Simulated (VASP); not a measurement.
# SnSe2: the band gap up a ladder of functionals, part 2 of 3

Wanted: bands and gap of SnSe2 from one functional after another. LASPH is on for some levels and off for others; the table marks which. The start is a cell from a database of measured crystal structures.

VASP 6.6.1, plane waves and PAW; the level of theory is named at each step.

So far, least gap on mesh and path (eV): step 2 (bands, level LDA, k 4×4×3) 0.576; step 4 (bands, level PBE, k 4×4×3) 0.713; step 5 (bands, level r2SCAN, k 4×4×3) 1.02; step 6 (bands, level TB-mBJ, k 4×4×3) 1.37; step 7 (bands, level TPSS, k 4×4×3) 0.765.

### Step 8. Starting orbitals for the hybrid with PBE, k 4×4×3

This step: PBE; plane waves and PAW (Sn_d, Se) (VASP 6.6.1).

A hybrid converges badly from random orbitals, so a cheap semilocal run writes a WAVECAR on the same mesh first.

The input, INCAR:

```
SYSTEM = SnSe2
PREC = Accurate
ENCUT = 400
EDIFF = 1E-05
NELM = 100
ISMEAR = 0
SIGMA = 0.02
LREAL = .FALSE.
ALGO = Normal
GGA = PE
NBANDS = 19
LORBIT = 11
LWAVE = .TRUE.
LCHARG = .FALSE.
KPAR = 4
```

The input, POSCAR:

```
SnSe2
1.0
    3.8110000000      0.0000000000      0.0000000000
   -1.9055000000      3.3004228138      0.0000000000
    0.0000000000      0.0000000000      6.1360000000
Sn Se
1 2
Direct
    0.0000000000      0.0000000000      0.0000000000
    0.3333333333      0.6666666667      0.2490000000
    0.6666666667      0.3333333333      0.7510000000
```

The input, KPOINTS:

```
Automatic mesh
0
Gamma
4 4 3
0 0 0
```

PAW data sets: Sn_d and Se (PBE family, release 64).

Launch:

```
$ mpirun -np 4 vasp_std
```

Run time: 2.8 s. Hardware: 4 MPI ranks of Intel Xeon 6975P-C (Granite Rapids), shared host; peak memory 0.65 GiB; 8.7 s of CPU time.

The gap is read on the k-mesh alone, so it is an upper bound where the band edges lie off the mesh, and a coarse mesh can show a gap where there is none.

A gap read on the k-mesh alone can miss the band edges.

This step gave:

* SCF cycles: 12
* bands: 19
* free energy (TOTEN): -11.63 eV
* Fermi energy: 4.297 eV
* pressure: 6.012 GPa
* valence top at k: 0, 0, 0
* gap on the k-mesh: 0.7557 eV
* least direct gap on the k-mesh: 1.082 eV

Force by atom:

```
atom  x (eV/Å)  y (eV/Å)  z (eV/Å)   size
 Sn1     0.000     0.000     0.000  0.000
 Se2     0.000     0.000     0.717  0.717
 Se3     0.000     0.000    -0.717  0.717
```

### Step 9. Bands with HSE06, k 4×4×3

This step: HSE06; plane waves and PAW (Sn_d, Se) (VASP 6.6.1).

HSE06 mixes in a quarter of exact exchange at short range, at far higher cost; in semiconductors this cures much of the gap error, while metals seldom gain.

The input, INCAR:

```
SYSTEM = SnSe2
PREC = Accurate
ENCUT = 400
EDIFF = 1E-06
NELM = 100
ISMEAR = 0
SIGMA = 0.02
LREAL = .FALSE.
ALGO = Normal
LHFCALC = .TRUE.
AEXX = 0.25
GGA = PE
HFSCREEN = 0.2
LASPH = .TRUE.
NBANDS = 19
PRECFOCK = Fast
LORBIT = 11
LWAVE = .FALSE.
LCHARG = .FALSE.
KPAR = 4
```

POSCAR is that of step 8.

KPOINTS is that of step 8.

The input, KPOINTS_OPT:

```
Line mode
6
Line-mode
Reciprocal
  0.00000000   0.00000000   0.00000000 GAMMA
  0.50000000   0.00000000   0.00000000 M

  0.50000000   0.00000000   0.00000000 M
  0.33333333   0.33333333   0.00000000 K

  0.33333333   0.33333333   0.00000000 K
  0.00000000   0.00000000   0.00000000 GAMMA

  0.00000000   0.00000000   0.00000000 GAMMA
  0.00000000   0.00000000   0.50000000 A

  0.00000000   0.00000000   0.50000000 A
  0.50000000   0.00000000   0.50000000 L

  0.50000000   0.00000000   0.50000000 L
  0.33333333   0.33333333   0.50000000 H

  0.33333333   0.33333333   0.50000000 H
  0.00000000   0.00000000   0.50000000 A

  0.50000000   0.00000000   0.50000000 L
  0.50000000   0.00000000   0.00000000 M

  0.33333333   0.33333333   0.00000000 K
  0.33333333   0.33333333   0.50000000 H
```

The WAVECAR or CHGCAR of an earlier step is read.

Launch:

```
$ mpirun -np 4 vasp_std
```

The job ended after 3.5 min (4 MPI ranks; peak memory 1.2 GiB; 14 min of CPU time).

The k-mesh is coarse for exact exchange; levels may shift by about 0.1 eV on a finer one.

The electronic bands at the labelled points (eV, zero at the valence-band top; v1 is the highest filled band, c1 the lowest empty one):

```
          point     v4     v3     v2     v1    c1    c2    c3    c4
              Γ  -0.79  -0.42  -0.42  -0.05  1.89  3.79  5.59  5.59
0.60 of the way  -2.94  -2.45  -0.46  -0.20  2.45  4.93  6.51  6.81
              M  -3.20  -2.94  -1.26  -0.34  1.81  4.67  6.29  6.48
0.40 of the way  -3.44  -3.15  -1.29  -1.10  2.21  5.79  6.03  7.28
              K  -4.04  -3.67  -1.67  -1.67  2.17  7.76  7.76  8.41
0.40 of the way  -3.92  -2.00  -1.68  -0.42  2.80  6.29  6.69  6.99
              Γ  -0.79  -0.42  -0.42  -0.05  1.89  3.79  5.59  5.59
0.40 of the way  -0.83  -0.83  -0.36  -0.36  2.51  3.80  5.48  5.48
              A  -0.89  -0.89  -0.26  -0.26  3.28  3.77  5.29  5.29
0.40 of the way  -1.84  -1.75  -1.53  -0.36  2.81  5.28  6.36  6.72
              L  -2.76  -2.18  -0.92  -0.75  1.55  5.13  5.76  6.69
0.60 of the way  -4.15  -3.28  -0.62  -0.44  2.85  5.66  6.07  6.98
              H  -4.61  -4.06  -0.43  -0.43  3.42  5.67  5.67  7.29
0.40 of the way  -3.46  -2.48  -0.89  -0.82  3.05  5.58  6.89  6.91
              A  -0.89  -0.89  -0.26  -0.26  3.28  3.77  5.29  5.29
      jump to L  -2.76  -2.18  -0.92  -0.75  1.55  5.13  5.76  6.69
0.40 of the way  -2.83  -2.62  -0.85  -0.61  1.46  4.95  6.40  6.91
              M  -3.20  -2.94  -1.26  -0.34  1.81  4.67  6.29  6.48
      jump to K  -4.04  -3.67  -1.67  -1.67  2.17  7.76  7.76  8.41
0.60 of the way  -4.45  -3.93  -0.85  -0.85  2.93  6.30  6.30  7.70
              H  -4.61  -4.06  -0.43  -0.43  3.42  5.67  5.67  7.29
```

Of the projections kept (Sn, Se), the largest for each band there, as a share of the weight inside these atoms' spheres; weight between the spheres isn't counted:

```
point       v4       v3       v2       v1       c1       c2       c3       c4
    Γ  Se 0.77  Se 0.91  Se 0.91  Se 0.89  Se 0.53  Sn 0.59  Sn 0.69  Sn 0.69
    M  Se 0.77  Se 0.68  Se 0.89  Se 0.92  Se 0.52  Sn 0.57  Se 0.66  Sn 0.58
    K  Se 0.68  Se 0.63  Se 0.92  Se 0.92  Se 0.55  Se 0.59  Se 0.59  Se 0.76
    Γ  Se 0.77  Se 0.91  Se 0.91  Se 0.89  Se 0.53  Sn 0.59  Sn 0.69  Sn 0.69
    A  Se 0.79  Se 0.79  Se 0.90  Se 0.90  Se 0.55  Sn 0.64  Sn 0.72  Sn 0.72
    L  Se 0.66  Se 0.74  Se 0.90  Se 0.92  Se 0.52  Se 0.68  Sn 0.64  Se 0.51
```

The gap is 1.46 eV, indirect. Against LDA that is +0.89 eV; this run took 12 times the core time, on fewer points of the path.

### Step 10. Bands with r2SCAN0, k 4×4×3

This step: r2SCAN0; plane waves and PAW (Sn_d, Se) (VASP 6.6.1).

r2SCAN0 replaces a quarter of the r2SCAN exchange by unscreened exact exchange.

Changes to INCAR since step 9:

```diff
@@ -11,4 +11,3 @@
 AEXX = 0.25
-GGA = PE
-HFSCREEN = 0.2
+METAGGA = R2SCAN
 LASPH = .TRUE.
@@ -16,2 +15,3 @@
 PRECFOCK = Fast
+HFRCUT = -1
 LORBIT = 11
```

POSCAR is that of step 9.

KPOINTS is that of step 9.

KPOINTS_OPT is that of step 9.

Launch:

```
$ mpirun -np 4 vasp_std
```

Elapsed: 4 min, on 4 MPI ranks; peak memory 0.9 GiB.

The k-mesh is coarse for unscreened exact exchange, which converges slowly with it.

The electronic bands at the labelled points (eV, zero at the valence-band top; v1 is the highest filled band, c1 the lowest empty one):

```
          point     v4     v3     v2     v1    c1    c2    c3    c4
              Γ  -0.85  -0.47  -0.47  -0.04  2.80  4.79  6.55  6.55
0.60 of the way  -3.03  -2.54  -0.46  -0.24  3.32  5.93  7.49  7.81
              M  -3.29  -3.05  -1.28  -0.37  2.66  5.67  7.27  7.45
0.40 of the way  -3.50  -3.24  -1.33  -1.11  3.02  6.78  6.99  8.29
              K  -4.16  -3.77  -1.73  -1.73  3.00  8.82  8.82  9.42
0.40 of the way  -4.03  -2.03  -1.70  -0.44  3.66  7.26  7.72  8.00
              Γ  -0.85  -0.47  -0.47  -0.04  2.80  4.79  6.55  6.55
0.40 of the way  -0.89  -0.89  -0.41  -0.41  3.42  4.81  6.43  6.43
              A  -0.95  -0.95  -0.30  -0.30  4.22  4.79  6.23  6.23
0.40 of the way  -1.89  -1.82  -1.55  -0.39  3.69  6.28  7.32  7.73
              L  -2.86  -2.22  -0.93  -0.80  2.40  6.10  6.73  7.72
0.60 of the way  -4.25  -3.36  -0.63  -0.46  3.71  6.63  7.06  7.98
              H  -4.74  -4.19  -0.45  -0.45  4.31  6.66  6.66  8.29
0.40 of the way  -3.53  -2.54  -0.90  -0.84  3.90  6.54  7.89  7.95
              A  -0.95  -0.95  -0.30  -0.30  4.22  4.79  6.23  6.23
      jump to L  -2.86  -2.22  -0.93  -0.80  2.40  6.10  6.73  7.72
0.40 of the way  -2.93  -2.68  -0.86  -0.65  2.31  5.94  7.38  7.94
              M  -3.29  -3.05  -1.28  -0.37  2.66  5.67  7.27  7.45
      jump to K  -4.16  -3.77  -1.73  -1.73  3.00  8.82  8.82  9.42
0.60 of the way  -4.57  -4.05  -0.89  -0.89  3.80  7.31  7.31  8.72
              H  -4.74  -4.19  -0.45  -0.45  4.31  6.66  6.66  8.29
```

Of the projections kept (Sn, Se), the largest for each band there, as a share of the weight inside these atoms' spheres; weight between the spheres isn't counted:

```
point       v4       v3       v2       v1       c1       c2       c3       c4
    Γ  Se 0.77  Se 0.91  Se 0.91  Se 0.89  Se 0.52  Sn 0.60  Sn 0.70  Sn 0.70
    M  Se 0.77  Se 0.67  Se 0.89  Se 0.91  Se 0.51  Sn 0.57  Se 0.65  Sn 0.59
    K  Se 0.69  Se 0.63  Se 0.92  Se 0.92  Se 0.54  Se 0.58  Se 0.58  Se 0.76
    Γ  Se 0.77  Se 0.91  Se 0.91  Se 0.89  Se 0.52  Sn 0.60  Sn 0.70  Sn 0.70
    A  Se 0.79  Se 0.79  Se 0.90  Se 0.90  Se 0.55  Sn 0.64  Sn 0.72  Sn 0.72
    L  Se 0.66  Se 0.75  Se 0.90  Se 0.92  Se 0.51  Se 0.67  Sn 0.64  Se 0.51
```

The gap is 2.31 eV, indirect. Against LDA that is +1.73 eV; this run took 14 times the core time, on fewer points of the path.

### Step 11. Bands with HSE03, k 4×4×3

This step: HSE03; plane waves and PAW (Sn_d, Se) (VASP 6.6.1).

HSE03, as typed here, screens exact exchange more strongly than HSE06 (HFSCREEN 0.3 against 0.2).

Changes to INCAR since step 10:

```diff
@@ -11,3 +11,4 @@
 AEXX = 0.25
-METAGGA = R2SCAN
+GGA = PE
+HFSCREEN = 0.3
 LASPH = .TRUE.
@@ -15,3 +16,2 @@
 PRECFOCK = Fast
-HFRCUT = -1
 LORBIT = 11
```

POSCAR is that of step 10.

KPOINTS is that of step 10.

KPOINTS_OPT is that of step 10.

Launch:

```
$ mpirun -np 4 vasp_std
```

The job ended after 3.6 min (4 MPI ranks; peak memory 1.2 GiB; 14 min of CPU time).

Electronic bands along the path, in eV, zero at the valence-band top; v1 is the highest filled band, c1 the lowest empty one:

```
          point     v4     v3     v2     v1    c1    c2    c3    c4
              Γ  -0.78  -0.43  -0.43  -0.05  1.70  3.58  5.36  5.36
0.60 of the way  -2.90  -2.42  -0.45  -0.20  2.24  4.71  6.27  6.58
              M  -3.15  -2.91  -1.25  -0.34  1.62  4.46  6.07  6.24
0.40 of the way  -3.40  -3.11  -1.28  -1.09  2.01  5.57  5.81  7.04
              K  -3.99  -3.62  -1.65  -1.65  1.97  7.51  7.51  8.15
0.40 of the way  -3.86  -1.98  -1.67  -0.42  2.59  6.05  6.46  6.75
              Γ  -0.78  -0.43  -0.43  -0.05  1.70  3.58  5.36  5.36
0.40 of the way  -0.82  -0.82  -0.37  -0.37  2.32  3.59  5.25  5.25
              A  -0.87  -0.87  -0.27  -0.27  3.07  3.56  5.06  5.06
0.40 of the way  -1.81  -1.73  -1.51  -0.36  2.60  5.06  6.12  6.48
              L  -2.73  -2.16  -0.92  -0.75  1.36  4.92  5.53  6.47
0.60 of the way  -4.10  -3.24  -0.62  -0.44  2.63  5.44  5.83  6.73
              H  -4.54  -4.01  -0.43  -0.43  3.19  5.45  5.45  7.04
0.40 of the way  -3.42  -2.45  -0.89  -0.81  2.83  5.35  6.65  6.68
              A  -0.87  -0.87  -0.27  -0.27  3.07  3.56  5.06  5.06
      jump to L  -2.73  -2.16  -0.92  -0.75  1.36  4.92  5.53  6.47
0.40 of the way  -2.80  -2.59  -0.83  -0.60  1.27  4.74  6.17  6.68
              M  -3.15  -2.91  -1.25  -0.34  1.62  4.46  6.07  6.24
      jump to K  -3.99  -3.62  -1.65  -1.65  1.97  7.51  7.51  8.15
0.60 of the way  -4.38  -3.88  -0.85  -0.85  2.71  6.07  6.07  7.45
              H  -4.54  -4.01  -0.43  -0.43  3.19  5.45  5.45  7.04
```

Of the projections kept (Sn, Se), the largest for each band there, as a share of the weight inside these atoms' spheres; weight between the spheres isn't counted:

```
point       v4       v3       v2       v1       c1       c2       c3       c4
    Γ  Se 0.77  Se 0.91  Se 0.91  Se 0.89  Se 0.53  Sn 0.59  Sn 0.69  Sn 0.69
    M  Se 0.77  Se 0.68  Se 0.88  Se 0.92  Se 0.53  Sn 0.57  Se 0.66  Sn 0.58
    K  Se 0.68  Se 0.63  Se 0.93  Se 0.93  Se 0.55  Se 0.59  Se 0.59  Sn 0.50
    Γ  Se 0.77  Se 0.91  Se 0.91  Se 0.89  Se 0.53  Sn 0.59  Sn 0.69  Sn 0.69
    A  Se 0.79  Se 0.79  Se 0.90  Se 0.90  Se 0.55  Sn 0.64  Sn 0.72  Sn 0.72
    L  Se 0.66  Se 0.74  Se 0.90  Se 0.92  Se 0.53  Se 0.68  Sn 0.64  Se 0.51
```

The gap is 1.27 eV, indirect. Against LDA that is +0.69 eV; this run took 12 times the core time, on fewer points of the path.

### Step 12. Dielectric constant for the exchange share

This step: PBE; plane waves and PAW (Sn_d, Se) (VASP 6.6.1).

The share of exact exchange of the next level is the inverse of the dielectric constant, which this PBE response run supplies.

The input, INCAR:

```
SYSTEM = SnSe2
PREC = Accurate
ENCUT = 400
EDIFF = 1E-08
NELM = 100
ISMEAR = 0
SIGMA = 0.01
LREAL = .FALSE.
ALGO = Normal
GGA = PE
NBANDS = 19
LORBIT = 11
LWAVE = .FALSE.
LCHARG = .FALSE.
KPAR = 4
LEPSILON = .TRUE.
```

POSCAR is that of step 11.

The input, KPOINTS:

```
Automatic mesh
0
Gamma
7 7 4
0 0 0
```

Launch:

```
$ mpirun -np 4 vasp_std
```

It took 60 s on 4 MPI ranks; peak memory 1.2 GiB.

Energies printed during the response cycles are not total energies of the cell. The dielectric response converges more slowly with the mesh than energies do, so tensor and charges may still move on a finer one. At this level the cell is under a pressure of 5.6 GPa, so at these settings it is away from equilibrium.

Numbers from this step:

| Quantity | Value |
| --- | --- |
| irreducible k-points | 28 |
| Fermi energy | 4.232 eV |
| pressure | 5.609 GPa |
| valence top at k | 0, 0, 0 |
| conduction bottom at k | 0, 0.4286, 0.25 |
| gap on the k-mesh | 0.8021 eV |
| least direct gap on the k-mesh | 1.089 eV |

Electronic dielectric tensor with local fields:

```
11.95  0.00  0.00
 0.00 11.95  0.00
 0.00  0.00  9.36
```

Born effective charge (e), principal values of the symmetric part by kind of site:

```
atom  atoms with these values    low  middle   high   mean
 Sn1                        1   1.85    5.16   5.16   4.05
 Se2                        2  -2.58   -2.58  -0.92  -2.03
```

In full for Sn1:

```
5.16 0.00 0.00
0.00 5.16 0.00
0.00 0.00 1.85
```

Force by atom:

```
atom  x (eV/Å)  y (eV/Å)  z (eV/Å)   size
 Sn1     0.000     0.000     0.000  0.000
 Se2     0.000     0.000     0.805  0.805
 Se3     0.000     0.000    -0.805  0.805
```

The Born charges sum to zero; the printed set may have that rule imposed, so this is no test.

### Step 13. Bands with PBE-EpsX, k 4×4×3

This step: PBE-EpsX, exact-exchange share 1/11.088; plane waves and PAW (Sn_d, Se) (VASP 6.6.1).

Here the share of exact exchange is set to the inverse of the computed dielectric constant, since screening weakens exchange.

The input, INCAR:

```
SYSTEM = SnSe2
PREC = Accurate
ENCUT = 400
EDIFF = 1E-06
NELM = 100
ISMEAR = 0
SIGMA = 0.02
LREAL = .FALSE.
ALGO = Normal
LHFCALC = .TRUE.
AEXX = 0.09
GGA = PE
LASPH = .TRUE.
NBANDS = 19
PRECFOCK = Fast
HFRCUT = -1
LORBIT = 11
LWAVE = .FALSE.
LCHARG = .FALSE.
KPAR = 4
```

POSCAR is that of step 12.

The input, KPOINTS:

```
Automatic mesh
0
Gamma
4 4 3
0 0 0
```

KPOINTS_OPT is that of step 11.

Launch:

```
$ mpirun -np 4 vasp_std
```

The job ended after 3.4 min (4 MPI ranks; peak memory 0.87 GiB; 13 min of CPU time).

The share of exact exchange rests on that dielectric constant; a constant that is too large makes it too small.

The electronic bands at the labelled points (eV, zero at the valence-band top; v1 is the highest filled band, c1 the lowest empty one):

```
          point     v4     v3     v2     v1    c1    c2    c3    c4
              Γ  -0.78  -0.45  -0.45  -0.04  1.56  3.45  5.19  5.19
0.60 of the way  -2.84  -2.37  -0.45  -0.23  2.16  4.54  6.07  6.43
              M  -3.07  -2.83  -1.26  -0.35  1.58  4.31  5.96  6.05
0.40 of the way  -3.30  -3.02  -1.28  -1.08  1.94  5.38  5.67  6.86
              K  -3.89  -3.52  -1.63  -1.63  1.89  7.27  7.27  7.87
0.40 of the way  -3.75  -1.93  -1.66  -0.42  2.49  5.86  6.24  6.53
              Γ  -0.78  -0.45  -0.45  -0.04  1.56  3.45  5.19  5.19
0.40 of the way  -0.82  -0.82  -0.39  -0.39  2.21  3.46  5.08  5.08
              A  -0.88  -0.88  -0.29  -0.29  2.95  3.43  4.90  4.90
0.40 of the way  -1.77  -1.70  -1.49  -0.38  2.50  4.88  5.92  6.29
              L  -2.66  -2.10  -0.90  -0.76  1.30  4.78  5.37  6.35
0.60 of the way  -3.99  -3.16  -0.61  -0.43  2.53  5.27  5.65  6.51
              H  -4.42  -3.91  -0.43  -0.43  3.07  5.27  5.27  6.83
0.40 of the way  -3.33  -2.39  -0.89  -0.80  2.73  5.17  6.44  6.46
              A  -0.88  -0.88  -0.29  -0.29  2.95  3.43  4.90  4.90
      jump to L  -2.66  -2.10  -0.90  -0.76  1.30  4.78  5.37  6.35
0.40 of the way  -2.73  -2.52  -0.81  -0.62  1.21  4.60  6.00  6.53
              M  -3.07  -2.83  -1.26  -0.35  1.58  4.31  5.96  6.05
      jump to K  -3.89  -3.52  -1.63  -1.63  1.89  7.27  7.27  7.87
0.60 of the way  -4.27  -3.78  -0.84  -0.84  2.61  5.89  5.89  7.22
              H  -4.42  -3.91  -0.43  -0.43  3.07  5.27  5.27  6.83
```

Of the projections kept (Sn, Se), the largest for each band there, as a share of the weight inside these atoms' spheres; weight between the spheres isn't counted:

```
point       v4       v3       v2       v1       c1       c2       c3       c4
    Γ  Se 0.77  Se 0.91  Se 0.91  Se 0.89  Se 0.54  Sn 0.59  Sn 0.69  Sn 0.69
    M  Se 0.77  Se 0.67  Se 0.88  Se 0.92  Se 0.55  Sn 0.57  Se 0.66  Sn 0.58
    K  Se 0.68  Se 0.63  Se 0.92  Se 0.92  Se 0.57  Se 0.60  Se 0.60  Sn 0.50
    Γ  Se 0.77  Se 0.91  Se 0.91  Se 0.89  Se 0.54  Sn 0.59  Sn 0.69  Sn 0.69
    A  Se 0.79  Se 0.79  Se 0.91  Se 0.91  Se 0.57  Sn 0.64  Sn 0.72  Sn 0.72
    L  Se 0.66  Se 0.74  Se 0.89  Se 0.92  Se 0.55  Se 0.68  Sn 0.64  Se 0.51
```

The gap is 1.20 eV, indirect. Against LDA that is +0.63 eV; this run took 12 times the core time, on fewer points of the path.

### Step 14. Bands with PBE0, k 4×4×3

This step: PBE0; plane waves and PAW (Sn_d, Se) (VASP 6.6.1).

PBE0 keeps a quarter of exact exchange at all ranges; it tends to overshoot small gaps. A prediction first. If the gap is linear in the share of exact exchange, PBE (0.71 eV at 0) and PBE-EpsX (1.20 eV at 0.090) give a slope of 5.44 eV per unit share, so a share of 0.250 should give 2.07 eV.

Changes to INCAR since step 13:

```diff
@@ -10,3 +10,3 @@
 LHFCALC = .TRUE.
-AEXX = 0.09
+AEXX = 0.25
 GGA = PE
```

POSCAR is that of step 13.

KPOINTS is that of step 13.

KPOINTS_OPT is that of step 13.

Launch:

```
$ mpirun -np 4 vasp_std
```

Elapsed: 3.6 min, on 4 MPI ranks; peak memory 0.87 GiB; 14 min of CPU time.

Electronic bands along the path, in eV, zero at the valence-band top; v1 is the highest filled band, c1 the lowest empty one:

```
          point     v4     v3     v2     v1    c1    c2    c3    c4
              Γ  -0.84  -0.47  -0.47  -0.05  2.53  4.47  6.28  6.28
0.60 of the way  -3.01  -2.51  -0.47  -0.24  3.12  5.60  7.20  7.49
              M  -3.27  -3.00  -1.29  -0.36  2.48  5.35  6.97  7.16
0.40 of the way  -3.46  -3.21  -1.33  -1.10  2.85  6.45  6.70  7.97
              K  -4.13  -3.73  -1.73  -1.73  2.82  8.47  8.47  9.10
0.40 of the way  -3.99  -2.02  -1.70  -0.44  3.47  6.96  7.36  7.67
              Γ  -0.84  -0.47  -0.47  -0.05  2.53  4.47  6.28  6.28
0.40 of the way  -0.88  -0.88  -0.40  -0.40  3.17  4.48  6.17  6.17
              A  -0.94  -0.94  -0.30  -0.30  3.98  4.46  5.97  5.97
0.40 of the way  -1.89  -1.80  -1.54  -0.39  3.48  5.96  7.04  7.40
              L  -2.82  -2.21  -0.94  -0.79  2.21  5.80  6.43  7.37
0.60 of the way  -4.21  -3.34  -0.63  -0.45  3.51  6.31  6.74  7.65
              H  -4.70  -4.14  -0.45  -0.45  4.11  6.33  6.33  7.98
0.40 of the way  -3.50  -2.52  -0.90  -0.84  3.71  6.23  7.57  7.59
              A  -0.94  -0.94  -0.30  -0.30  3.98  4.46  5.97  5.97
      jump to L  -2.82  -2.21  -0.94  -0.79  2.21  5.80  6.43  7.37
0.40 of the way  -2.89  -2.67  -0.86  -0.64  2.12  5.63  7.08  7.59
              M  -3.27  -3.00  -1.29  -0.36  2.48  5.35  6.97  7.16
      jump to K  -4.13  -3.73  -1.73  -1.73  2.82  8.47  8.47  9.10
0.60 of the way  -4.53  -4.01  -0.89  -0.89  3.61  6.97  6.97  8.40
              H  -4.70  -4.14  -0.45  -0.45  4.11  6.33  6.33  7.98
```

Of the projections kept (Sn, Se), the largest for each band there, as a share of the weight inside these atoms' spheres; weight between the spheres isn't counted:

```
point       v4       v3       v2       v1       c1       c2       c3       c4
    Γ  Se 0.77  Se 0.91  Se 0.91  Se 0.89  Se 0.52  Sn 0.59  Sn 0.69  Sn 0.69
    M  Se 0.77  Se 0.68  Se 0.89  Se 0.91  Se 0.51  Sn 0.57  Se 0.66  Sn 0.58
    K  Se 0.69  Se 0.63  Se 0.92  Se 0.92  Se 0.54  Se 0.59  Se 0.59  Se 0.76
    Γ  Se 0.77  Se 0.91  Se 0.91  Se 0.89  Se 0.52  Sn 0.59  Sn 0.69  Sn 0.69
    A  Se 0.78  Se 0.78  Se 0.90  Se 0.90  Se 0.55  Sn 0.64  Sn 0.72  Sn 0.72
    L  Se 0.66  Se 0.75  Se 0.90  Se 0.92  Se 0.51  Se 0.68  Sn 0.64  Se 0.51
```

The gap is 2.12 eV, indirect. Against LDA that is +1.54 eV; this run took 12 times the core time, on fewer points of the path. The straight line predicted 2.07 eV, which is -0.04 eV off.

### Correction: too coarse a k mesh for the dielectric tensor

The dielectric tensor of the dielectric run in step 12 comes from a 7×7×4 mesh. It converges far more slowly with the k mesh than the energy does, because the transitions with the least energy weigh most and often lie in a small part of the zone. VASP doesn't warn of that, so only denser meshes can show it.

The rerun has a denser mesh. Changes to INCAR:

```diff
-KPAR = 4
+KPAR = 8
```

KPOINTS:

```
Automatic mesh
0
Gamma
21 21 12
0 0 0
```

KPAR shares the k points among the ranks. Before and after:

| run | k mesh | ε∞ xx | ε∞ zz | Born charge xx of the first Sn (e) | Born charge xx of the first Se (e) | wall time |
| --- | --- | --- | --- | --- | --- | --- |
| first run | 7×7×4 | 11.953 | 9.357 | 5.157 | -2.579 | 60 s |
| the same again | 7×7×4 | 11.953 | 9.357 | 5.157 | -2.579 | 1.7 min |
| test | 11×11×6 | 11.128 | 8.844 | 5.078 | -2.539 | 3 min |
| test | 14×14×8 | 11.042 | 8.694 | 5.072 | -2.536 | 6.5 min |
| rerun | 21×21×12 | 11.010 | 8.662 | 5.071 | -2.536 | 16 min |

The last two rows agree within 0.032 in ε∞ and 0.002 e, so these results are converged in this setting to about that. The first run was on 4 MPI ranks of Intel Xeon 6975P-C (Granite Rapids), shared host. The new runs used another build of VASP 6.6.1, on 8 MPI ranks of AMD EPYC (Zen 3) in a virtual machine, shared host.

ε∞ xx goes from 11.953 to 11.010 (-7.9 %) and ε∞ zz goes from 9.357 to 8.662 (-7.4 %). These values supersede the first ones. Other numbers and conclusions above still rest on the first settings, and may be off too.

(Part 2 of 3 ends here.)

[Lines on the potential files, build, host, timing and source positions are cut from VASP's logs without a mark.]

[Logs are printed without paths, hosts, clocks, repeated set-up lines and the standing remarks that a program may print on its own settings, such as how far it seeks lower states.]

[Hosts, paths, dates, database ids (printed as entryN), source tags and the programs' standing remarks are cut or masked in the printed files.]

[In band tables of VASP the shares of atoms and orbitals are scaled to a sum of 1 inside the atoms' spheres.]
